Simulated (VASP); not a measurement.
Si3Br:

```
CELL_PARAMETERS angstrom
0.00000 3.61248 3.61248
3.61248 0.00000 3.61248
3.61248 3.61248 0.00000
ATOMIC_POSITIONS crystal
Si 0.25000 0.25000 0.25000
Si 0.75000 0.75000 0.75000
Si 0.50000 0.50000 0.50000
Br 0.00000 0.00000 0.00000
```

The cell was generated, and may not be a known phase.

| Item | Value |
| --- | --- |
| Program | VASP 6.6.1 |
| Task | relaxation of cell and atoms |
| Functional | PBE |
| Potentials or basis | VASP PAW PBE potentials, release 64 (Si, Br) |
| Cutoff | 600 eV |
| k mesh | 4 × 4 × 4 |
| Occupations | gaussian, width 0.1 eV |
| Spin | no spin polarisation |

At the start: pressure -9.2 GPa; volume 23.57 Å³/atom.

Question: Where does the relaxation end?

Answer: Over 4 steps the energy falls by 239.7 meV/atom and the volume is 17.48 Å³/atom (-25.8 %); space group Fm-3m (No. 225, to 0.1 Å) before and after.

Step by step:
```
step  energy change (eV)  largest force (eV/Å)  pressure (GPa)  volume (Å³)
   1              0.0000                0.0000           -9.21        94.29
   2             -0.8422                0.0000           -4.95        76.98
   3             -0.9560                0.0000           -0.88        71.05
   4             -0.9587                0.0000            0.17        69.92
```

Final structure:
```
CELL_PARAMETERS angstrom
0.00000 3.26978 3.26978
3.26978 0.00000 3.26978
3.26978 3.26978 0.00000
ATOMIC_POSITIONS crystal
Si 0.25000 0.25000 0.25000
Si 0.75000 0.75000 0.75000
Si 0.50000 0.50000 0.50000
Br 0.00000 0.00000 0.00000
```

Caveat: the k points lie up to 0.42 Å⁻¹ apart in the final cell; the volume moved by over 15 % at a fixed basis, so the end points are rough; the highest band isn't always empty, so the run may have too few bands.

The PBE cell relaxation behind this (4 atoms in its input) needed 92 s of wall time on one MPI rank of Intel Xeon 8259CL. Command: `mpirun -np 1 vasp_std > vasp.out`. The host was shared with other jobs, which can slow a run.

Refining the calculation:

There is a warning in the output of the VASP run above:

```
Your highest band is occupied at some k-points! Unless you are
performing a calculation for an insulator or semiconductor, without
unoccupied bands, you have included TOO FEW BANDS!! Please increase
the parameter NBANDS in file INCAR to ensure that the highest band
is unoccupied at all k-points. It is always recommended to include
a few unoccupied bands to accelerate the convergence of
molecular-dynamics runs (even for insulators or semiconductors),
since the presence of unoccupied bands improves wavefunction
prediction and helps to suppress 'band-crossings'.
```

With 13 bands the highest one wasn't always empty. A run without an empty band can't tell whether further states should be occupied, and if they should, its results are off.

So the calculation was run again with this line in the INCAR, and nothing else changed:

```
NBANDS = 19
```

The warning no longer appears.

|  | first run | second run |
| --- | --- | --- |
| relaxed volume per atom (Å³) | 17.48 | 17.48 |

Here the values hardly move, which could only be known by checking.

Both runs used VASP 6.6.1, the later one in a build with local bug fixes. The second took 39 s on one core of an Intel Xeon 6975P-C, on a shared host.
